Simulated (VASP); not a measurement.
# ZrS2 (P-3m1) in VASP: notebook, part 2 of 2

VASP 6.6.1. The steps go on from the part before.

### 3 EvGW0 quasiparticle levels, PBE

Contents of POSCAR:

```
ZrS2
1.0
    3.6913825498      0.0000000000      0.0000000000
   -1.8456912749      3.1968310632      0.0000000000
    0.0000000000      0.0000000000      6.0410770100
Zr S
1 2
Direct
    0.0000000000      0.0000000000      0.0000000000
    0.3333333333      0.6666666667      0.2379099700
    0.6666666667      0.3333333333      0.7620900300
```

Contents of INCAR.step1:

```
SYSTEM = ZrS2
ALGO = Normal
EDIFF = 1E-8
ENCUT = 500
GGA = PE
ISMEAR = 0
KPAR = 4
LASPH = .True.
LCHARG = .False.
LREAL = .False.
LWAVE = .True.
NELM = 80
PREC = Accurate
SIGMA = 0.01
```

Contents of INCAR.step2:

```
SYSTEM = ZrS2
ALGO = Exact
EDIFF = 1E-8
ENCUT = 500
GGA = PE
ISMEAR = 0
ISTART = 1
KPAR = 4
LASPH = .True.
LCHARG = .False.
LOPTICS = .True.
LREAL = .False.
LWAVE = .True.
NBANDS = 309
NELM = 1
PREC = Accurate
SIGMA = 0.01
```

Contents of INCAR.step3:

```
SYSTEM = ZrS2
ALGO = EVGW0
EDIFF = 1E-8
ENCUT = 500
ENCUTGW = 150
GGA = PE
ISMEAR = 0
ISTART = 1
KPAR = 4
LASPH = .True.
LCHARG = .False.
LREAL = .False.
LWAVE = .False.
NBANDS = 309
NBANDSGW = 20
NELMGW = 4
NOMEGA = 50
PREC = Accurate
PRECFOCK = Fast
SIGMA = 0.01
```

Contents of KPOINTS:

```
k-points
0
Gamma
  4 4 2
  0 0 0
```

Potentials or basis: VASP PAW PBE potentials, release 64 (Zr_sv_GW, S_GW).

Launch:

```bash
cat potpaw_PBE.64/Zr_sv_GW/POTCAR potpaw_PBE.64/S_GW/POTCAR > POTCAR
cp INCAR.step1 INCAR
mpirun -np 4 vasp_std > vasp.out
cp INCAR.step2 INCAR
mpirun -np 4 vasp_std > vasp.out
cp INCAR.step3 INCAR
mpirun -np 4 vasp_std > vasp.out
```

OUTCAR:

```text
SYSTEM = ZrS2
   EDIFF = 1E-8
   ENCUT = 500
   ENCUTGW = 150
   GGA = PE
   ISMEAR = 0
   ISTART = 1
   LASPH = .True.
   LREAL = .False.
   NELMGW = 4
   PREC = Accurate
   PRECFOCK = Fast

 ion  position               nearest neighbor table
   1  0.000  0.000  0.000-
   2  0.333  0.667  0.238-
   3  0.667  0.333  0.762-

  LATTYP: Found a hexagonal cell.
 ALAT       =     3.6913825498
 C/A-ratio  =     1.6365350728

  Lattice vectors:

 A1 = (   3.6913825498,   0.0000000000,   0.0000000000)
 A2 = (  -1.8456912749,   3.1968310632,   0.0000000000)
 A3 = (   0.0000000000,   0.0000000000,   6.0410770100)

Analysis of symmetry for initial positions (statically):
=====================================================================
 Subroutine PRICEL returns:
 Original cell was already a primitive cell.

 Routine SETGRP: Setting up the symmetry group for a
 hexagonal supercell.

 Subroutine GETGRP returns: Found 12 space group operations
 (whereof 12 operations were pure point group operations)
 out of a pool of 24 trial point group operations.

The static configuration has the point symmetry D_3d.

Analysis of symmetry for dynamics (positions and initial velocities):
=====================================================================
 Subroutine PRICEL returns:
 Original cell was already a primitive cell.

 Routine SETGRP: Setting up the symmetry group for a
 hexagonal supercell.

 Subroutine GETGRP returns: Found 12 space group operations
 (whereof 12 operations were pure point group operations)
 out of a pool of 24 trial point group operations.
[... 71 lines left out ...]
   dimension x,y,z NGX =    28 NGY =   28 NGZ =   48
   dimension x,y,z NGXF=    56 NGYF=   56 NGZF=   96
   ions per type =               1   2
   NGX,Y,Z   is equivalent  to a cutoff of  12.61, 12.61, 13.21 a.u.
   NGXF,Y,Z  is equivalent  to a cutoff of  25.22, 25.22, 26.42 a.u.
 SYSTEM =  ZrS2
   PREC   = accura    normal or accurate (medium, high low for compatibility)
   ISTART =      1    job   : 0-new  1-cont  2-samecut
   ICHARG =      0    charge: 1-file 2-atom 10-const
   ISPIN  =      1    spin polarized calculation?
   LNONCOLLINEAR =      F non collinear calculations
   LSORBIT =      F    spin-orbit coupling
   LASPH  =      T    aspherical Exc in radial PAW
   ENCUT  =  500.0 eV  36.75 Ry    6.06 a.u.   6.73  6.73 11.01*2*pi/ulx,y,z
   NELM   =     60;   NELMIN=  2; NELMDL=  0     # of ELM steps
   EDIFF  = 0.1E-07   stopping-criterion for ELM
   LREAL  =      F    real-space projection
   EDIFFG = 0.1E-06   stopping-criterion for IOM
   NSW    =      0    number of steps for IOM
   IBRION =     -1    ionic relax: 0-MD 1-quasi-New 2-CG
   NFREE  =      0    steps in history (QN), initial steepest desc. (CG)
   ISIF   =      0    stress and relaxation
   ISYM   =      3    0-nonsym 1-usesym 2-fastsym
   POTIM  = 0.5000    time-step for ionic-motion
   TEBEG  =    0.0;   TEEND  =   0.0 temperature during run
   PSTRESS=    0.0 pullay stress
   NELECT =      24.0000    total number of electrons
   NUPDOWN=      -1.0000    fix difference up-down
   EMIN   =  10.00;   EMAX   =-10.00  energy-range for DOS
   EFERMI =   0.00;   METHOD = LEGACY
   ISMEAR =     0;   SIGMA  =   0.01  broadening in eV -4-tet -1-fermi 0-gaus
   EFERMI_NEDOS =   21; number of points for ismear=-14 and -15
   IALGO  =     38    algorithm
   IMIX   =      4    mixing-type and parameters
     AMIX     =   0.40;   BMIX     =  1.00
     AMIX_MAG =   1.60;   BMIX_MAG =  1.00
  volume/ion in A,a.u.               =      23.76       160.36
  Fermi-wavevector in a.u.,A,eV,Ry     =   1.138861  2.152136 17.646828  1.297005
  Thomas-Fermi vector in A             =   2.275565
   LORBIT       =      0    0 simple, 1 ext, 2 COOP (PROOUT), +10 PAW based schemes
   GGA     = PE    functional components
   LHFCALC =     T    Hartree Fock is set to
   PRECFOCK=fast      Normal, Fast or Accurate (Low or Medium for compatibility)
   ENCUT4O =  -1.0   cutoff for four orbital integrals eV
   NKREDX  =     1    reduce k-point grid by
   NKREDY  =     1    reduce k-point grid by
   NKREDZ  =     1    reduce k-point grid by
   AEXX    =    1.0000 exact exchange contribution
   HFSCREEN=    0.0000 screening length (either q_TF or 0.3 A-1)
   HFSCREENC=   0.0000 screening length for correlation (either q_TF or 0.3 A-1)
   ENCUTFOCK=  -1.0 apply spherical cutoff to Coloumb kernel
   IVDW    =     0    specifies the selected vdW correction
   LEPSILON=     F    determine dielectric tensor
   LRPA    =     F    only Hartree local field effects (RPA)
   LRPAFORCE           =     F    calculate RPA forces
   ENCUTGW             = 150.0    cutoff for response function in eV
   ENCUTGWSOFT         = 120.0    soft cutoff for Coulomb kernel in GW response function in eV
   ENCUTLF             =  -1.0    cutoff for local field effects
   NELMGW              =     4    number of iterations in solving QP/BSE equation
   NELMHF              =     1    number of iterations in the inner HF iteration
   NKREDLFX            =     1    NKREDLFY  =   1   NKREDLFZ  =   1
 non-spin polarized calculation
 Gauss-broadening in eV      SIGMA  =   0.01
  energy-cutoff  :      500.00
  volume of cell :       71.29
 maximum number of plane-waves:      1834
 NGX is ok and might be reduce to    28
  NGX = 16; NGY = 16; NGZ = 28
   NGX = 13   NGY = 13   NGZ = 23
 maximum number of plane-waves:       313

 QP shifts <psi_nk| G(iteration)W_0 |psi_nk>: iteration 1
 for sc-GW calculations column KS-energies equals QP-energies in previous step
 and V_xc(KS)=  KS-energies - (<T + V_ion + V_H > + <T+V_H+V_ion>^1  + <V_x>^1)

 k-point   1 :       0.0000    0.0000    0.0000
  band No.  KS-energies  QP-energies   sigma(KS)   V_xc(KS)     V^pw_x(r,r')   Z            occupation Imag(sigma)

      1     -44.9294     -45.5623     -21.7443     -20.6794     -34.2625       0.5944       2.0000       1.6306
      2     -22.9963     -23.9271     -20.7139     -19.3180     -27.5334       0.6668       2.0000       0.9382
      3     -22.8397     -23.7862     -20.8955     -19.4927     -27.5947       0.6747       2.0000       0.8033
      4     -22.8397     -23.7862     -20.8955     -19.4927     -27.5947       0.6747       2.0000       0.8033
      5      -8.4644      -9.0461     -14.1023     -13.2211     -21.2269       0.6601       2.0000       1.6184
      6      -7.0669      -7.6935     -14.9696     -14.0274     -21.4529       0.6651       2.0000       1.3167
[... 749 lines left out ...]
      6      -8.1005      -8.1166     -14.9256       6.8009     -21.4842       0.6620       2.0000       1.3189
[... 12 lines left out ...]
     19      12.5550      12.5554      -9.9491      22.5046      -4.9772       0.7768       0.0000      -0.4270
     20      13.4441      13.4442      -9.1952      22.6395      -4.3110       0.7805       0.0000      -0.4055
```

OUTCAR.step1:

```text
SYSTEM = ZrS2
   EDIFF = 1E-8
   ENCUT = 500
   GGA = PE
   ISMEAR = 0
   LASPH = .True.
   LREAL = .False.
   NELM = 80
[... 358 lines left out ...]
      0.00000      0.00000      0.00000        -0.000000      0.000000      0.000000
     -0.00000      2.13122      1.43723         0.000000      0.000000      0.021077
      1.84569      1.06561      4.60384        -0.000000      0.000000     -0.021077
 -----------------------------------------------------------------------------------
    total drift:                                0.000000      0.000000      0.000000

  FREE ENERGIE OF THE ION-ELECTRON SYSTEM (eV)
  ---------------------------------------------------
  free  energy   TOTEN  =       -23.0939555385 eV

  energy  without entropy=      -23.0939555385  energy(sigma->0) =      -23.09395554
```

OUTCAR.step2:

```text
SYSTEM = ZrS2
   EDIFF = 1E-8
   ENCUT = 500
   GGA = PE
[... 760 lines left out ...]
  --------------------------------------------------------------------------------------------------------------
     0.00000    16.95685    16.95685     8.02002    -0.00000    -0.00000     0.00000
     2.27503     4.38727     4.38727     5.84939    -0.00000     0.00000    -0.00000
     4.55005     5.40968     5.40968     3.79849    -0.00000     0.00000    -0.00000
     6.82508    -1.80907    -1.80907     0.99105     0.00000    -0.00000     0.00000
     9.10010    -0.25757    -0.25757    -2.19026     0.00000     0.00000     0.00000
    11.37513    -0.52859    -0.52859    -0.47684    -0.00000    -0.00000     0.00000
[... 92 lines left out ...]
   222.95246     0.99053     0.99053     0.99090     0.00000    -0.00000    -0.00000
   225.22749     0.99073     0.99073     0.99109     0.00000    -0.00000    -0.00000
```

It took 9.1 min on 4 MPI ranks of Intel Xeon Platinum 8488C (Sapphire Rapids), shared host; peak memory 0.89 GiB.

Results:

* Band gap on the k mesh, mean-field level: 1.05 eV, indirect (least direct gap 1.60 eV)
* Quasiparticle gap: 2.34 eV
* Least direct quasiparticle gap: 3.08 eV

Quasiparticle gap after each update of the energies (eV): 2.12, 2.30, 2.34, 2.34

Caveat: the k mesh is coarse (spacing up to 0.52 Å⁻¹), so the values aren't converged; screening cutoff and mesh are small and nothing is extrapolated, so the quasiparticle values aren't converged; this functional lacks dispersion, which binds the layers, so the pressure and a relaxed spacing across them are unreliable.

### 4 Band structure, LDA

Contents of INCAR:

```
PREC = Accurate
ENCUT = 520
EDIFF = 1E-6
ISMEAR = 0
SIGMA = 0.02
LREAL = False
LASPH = True
NELM = 100
ALGO = Normal
ISIF = 2
LWAVE = False
LCHARG = False
LMAXMIX = 4
```

Contents of KPOINTS:

```
Automatic mesh
0
Gamma
  8 8 6
```

POSCAR is that of step 3.

Contents of KPOINTS_OPT:

```
path GMKGALHA,LM,KH
20
line-mode
reciprocal
 0.0000000000  0.0000000000  0.0000000000  G
 0.5000000000  0.0000000000  0.0000000000  M

 0.5000000000  0.0000000000  0.0000000000  M
 0.3333333333  0.3333333333  0.0000000000  K

 0.3333333333  0.3333333333  0.0000000000  K
 0.0000000000  0.0000000000  0.0000000000  G

 0.0000000000  0.0000000000  0.0000000000  G
 0.0000000000  0.0000000000  0.5000000000  A

 0.0000000000  0.0000000000  0.5000000000  A
 0.5000000000  0.0000000000  0.5000000000  L

 0.5000000000  0.0000000000  0.5000000000  L
 0.3333333333  0.3333333333  0.5000000000  H

 0.3333333333  0.3333333333  0.5000000000  H
 0.0000000000  0.0000000000  0.5000000000  A

 0.5000000000  0.0000000000  0.5000000000  L
 0.5000000000  0.0000000000  0.0000000000  M

 0.3333333333  0.3333333333  0.0000000000  K
 0.3333333333  0.3333333333  0.5000000000  H
```

Potentials or basis: VASP PAW LDA potentials, release 64 (Zr_sv, S).

Launch:

```bash
cat potpaw_LDA.64/Zr_sv/POTCAR potpaw_LDA.64/S/POTCAR > POTCAR
mpirun -np 1 vasp_std > vasp.out
```

Wall time 65 s (1 thread of Intel Xeon 6975P-C (Granite Rapids), shared host); peak memory 0.22 GiB.

The run converged. Its results:

```
Free energy             : -23.3138 eV
Pressure                : -4.5 GPa
Largest force           : 0.282 eV/Å
Band gap on the k mesh  : 0.91 eV, indirect (least direct gap 1.53 eV)
Band gap along the path : 0.90 eV, indirect (least direct gap 1.53 eV)
```

Forces in eV/Å, atoms in the order of the input:
```
Zr   0.000  0.000  0.000
S    0.000  0.000 -0.282
S    0.000  0.000  0.282
```

Stress tensor (GPa, compression positive):
```
-5.08  0.00  0.00
 0.00 -5.08  0.00
 0.00  0.00 -3.33
```

Levels at the corners of the path, in eV from the valence-band top:
```tsv
point	band 10	band 11	band 12	band 13	band 14	band 15
Γ	-0.08	-0.08	-0.06	1.48	1.48	2.30
M	-2.40	-1.69	-1.17	1.08	3.14	3.40
M	-2.40	-1.69	-1.17	1.08	3.14	3.40
K	-2.00	-2.00	-1.43	2.07	3.09	3.09
K	-2.00	-2.00	-1.43	2.07	3.09	3.09
Γ	-0.08	-0.08	-0.06	1.48	1.48	2.30
Γ	-0.08	-0.08	-0.06	1.48	1.48	2.30
A	-1.66	-0.18	-0.18	1.45	1.45	2.63
A	-1.66	-0.18	-0.18	1.45	1.45	2.63
L	-2.24	-0.97	-0.80	0.90	3.13	3.40
L	-2.24	-0.97	-0.80	0.90	3.13	3.40
H	-1.89	-1.76	-1.76	2.18	2.82	2.82
H	-1.89	-1.76	-1.76	2.18	2.82	2.82
A	-1.66	-0.18	-0.18	1.45	1.45	2.63
L	-2.24	-0.97	-0.80	0.90	3.13	3.40
M	-2.40	-1.69	-1.17	1.08	3.14	3.40
K	-2.00	-2.00	-1.43	2.07	3.09	3.09
H	-1.89	-1.76	-1.76	2.18	2.82	2.82
```

### 5 For comparison

An earlier run on the cell as given: functional PBE; potentials or basis VASP PAW PBE potentials, release 64 (Zr_sv, S); cutoff 520 eV; k mesh 8 × 8 × 5; occupations fermi-dirac, width 0.05 eV; no spin polarisation.

- Pressure: 0.5 GPa
- Largest force: 0.051 eV/Å
- Band gap on the k mesh: 1.06 eV, indirect (least direct gap 1.64 eV)

### 6 Overview

```csv
task,level,potentials or basis,k mesh,cutoff (eV),smearing,cutoff of the response function,frequency points,empty bands,GW scheme,GW iterations,mesh quality,gap on the mesh (eV),pressure (GPa),largest force (eV/Å)
G0W0 quasiparticle levels,PBE,"VASP PAW PBE potentials, release 64 (Zr_sv_GW, S_GW)",4 × 4 × 3,450,gaussian 0.01 eV,120,64,124,G0W0,1,coarse,-,-,-
evGW0 quasiparticle levels,PBE,"VASP PAW PBE potentials, release 64 (Zr_sv_GW, S_GW)",4 × 4 × 2,500,gaussian 0.01 eV,150,50,297,evGW0,4,coarse,-,-,-
band structure,LDA,"VASP PAW LDA potentials, release 64 (Zr_sv, S)",8 × 8 × 6,520,gaussian 0.02 eV,-,-,-,-,-,not flagged,0.91,-4.5,0.28
single point,PBE,"VASP PAW PBE potentials, release 64 (Zr_sv, S)",8 × 8 × 5,520,fermi-dirac 0.05 eV,-,-,-,-,-,not flagged,1.06,0.5,0.05
```

Alike in all rows: no spin polarisation; cell as given.

Caveats: some runs use coarse meshes; this functional lacks dispersion, which binds the layers, so the pressure and a relaxed spacing across them are unreliable (some runs); screening cutoff and mesh are small and nothing is extrapolated, so the quasiparticle values aren't converged (some runs); an odd mesh through Γ misses points on the zone boundary, where band edges often lie (some runs); spectra need much finer meshes, so this one isn't converged (some runs).

Absolute energies hang on the potentials; compare differences alone.

### 7 Comparison with measurements

Step 4. A measured gap of ZrS2 is 1.68 eV (indirect; quoted in “Stress-Tuned Optical Transitions in Layered 1T-MX2 (M= Hf, Zr, Sn; X= S, Se) Crystals”, 2022, arxiv:2210.12074); the calculated 0.90 eV misses it by -0.78 eV. Spin-orbit coupling on Zr is left out. The value is that of LDA, without temperature or zero-point motion. Semilocal functionals fall short of measured gaps as a rule. The cell is a database's relaxed one, not the measured one, which moves gaps too.

Refining the calculation:

There is a warning in the output of one of the VASP runs behind these results (ZrS2, GW on PBE, 4×4×2 mesh):

```
Automatic setting of frequency mesh for GW failed. Frequency mesh
properly not suitable for determining QP energies. Consider
increasing number of kpoints.
```

The frequency grid, with NOMEGA = 50 and OMEGAMAX left to VASP, is too coarse for a Kohn–Sham gap of 1.05 eV. By default VASP stretches the grid to reach the deepest valence level, and Zr_sv_GW holds deep semicore states, so few points are left for the transitions near the gap. The warning speaks of k-points, but it appears when OMEGAMAX/NOMEGA is more than about half the Kohn–Sham gap, and a denser frequency grid ends it on the same k mesh.

So the calculation was run again with these lines in the INCAR, and nothing else changed:

```
NOMEGA = 96
OMEGAMAX = 30
```

The warning no longer appears. A third run, with NOMEGA = 192, tests whether that is enough.

|  | first run | second run | third run |
| --- | --- | --- | --- |
| quasiparticle gap (eV) | 2.34 | 2.18 | 2.13 |
| least direct quasiparticle gap (eV) | 3.08 | 2.91 | 2.86 |

The coarse grid made the gap 0.16 eV wider than the second run's. Refining further moves it by only 0.05 eV, so about 2.13 eV is the value to keep from these settings. The k mesh, the bands and the response cutoff are unchanged, so this says nothing about their convergence.

All runs used VASP 6.6.1, the later ones in a build with local bug fixes that don't change this comparison. The second took 75 min on one core of an Intel Xeon Platinum 8375C, on a shared host.
